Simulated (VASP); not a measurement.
Here is a VASP 6.6.1 calculation.

Contents of INCAR:

```
  PREC = Accurate
  ENCUT = 520
  EDIFF = 1E-6
  ISMEAR = -1
  SIGMA = 0.05
  LREAL = False
  LASPH = True
  NELM = 150
  ALGO = Normal
  ISIF = 2
  LWAVE = False
  LCHARG = True
  ISPIN = 2
  MAGMOM = 7 7 7 0
  LORBIT = 11
  LMAXMIX = 6
  GGA = PE
  LELF = True
  LVHAR = True
  NBANDS = 42
```

KPOINTS

```
regular mesh
0
Gamma
  5 5 5
```

The input POSCAR:

```
KEu3
1.0
    5.8055026824      0.0000000000      0.0000000000
    0.0000000000      5.8055026824      0.0000000000
    0.0000000000      0.0000000000      5.8055026824
Eu K
3 1
Direct
    0.5000000000      0.5000000000      0.0000000000
    0.5000000000      0.0000000000      0.5000000000
    0.0000000000      0.5000000000      0.5000000000
    0.0000000000      0.0000000000      0.0000000000
```

Potentials or basis: VASP PAW PBE potentials, release 64 (Eu, K_sv).

Run with:

```bash
$ cat potpaw_PBE.64/Eu/POTCAR potpaw_PBE.64/K_sv/POTCAR > POTCAR
$ mpirun -np 1 vasp_std > vasp.out
```

Estimate the pressure.

-0.1 GPa.

Predict the net moment.

22.46 μB per cell.

Caveat: the highest band isn't always empty, so the run may have too few bands. The state reached can hang on the start; a lower one may exist.

Timing: the PBE single point behind this (4 atoms in its input) took 15 min of wall time on one MPI rank of Intel Xeon 6975P-C (Granite Rapids). The host was shared with other jobs, which can slow a run.

A second look at the settings:

There is a warning in the output of the VASP run above:

```
Your highest band is occupied at some k-points! Unless you are
performing a calculation for an insulator or semiconductor, without
unoccupied bands, you have included TOO FEW BANDS!! Please increase
the parameter NBANDS in file INCAR to ensure that the highest band
is unoccupied at all k-points. It is always recommended to include
a few unoccupied bands to accelerate the convergence of
molecular-dynamics runs (even for insulators or semiconductors),
since the presence of unoccupied bands improves wavefunction
prediction and helps to suppress 'band-crossings'.
```

With 42 bands the highest one wasn't always empty. A run without an empty band can't tell whether further states should be occupied, and if they should, its results are off.

So the calculation was run again with this line in the INCAR, and nothing else changed:

```
NBANDS = 59
```

The warning no longer appears.

|  | first run | second run |
| --- | --- | --- |
| size of the cell's net moment (μB) | 22.46 | 22.56 |

With the change the net moment rises by 0.10 μB. As far as this setting goes, the second run's values are the better ones. The other settings and the input cell are as before, and weren't tested.

Both runs used VASP 6.6.1, the later one in a build with local bug fixes that don't change this comparison. The second took 6.0 min on one core of an Intel Xeon 6975P-C, on a shared host.
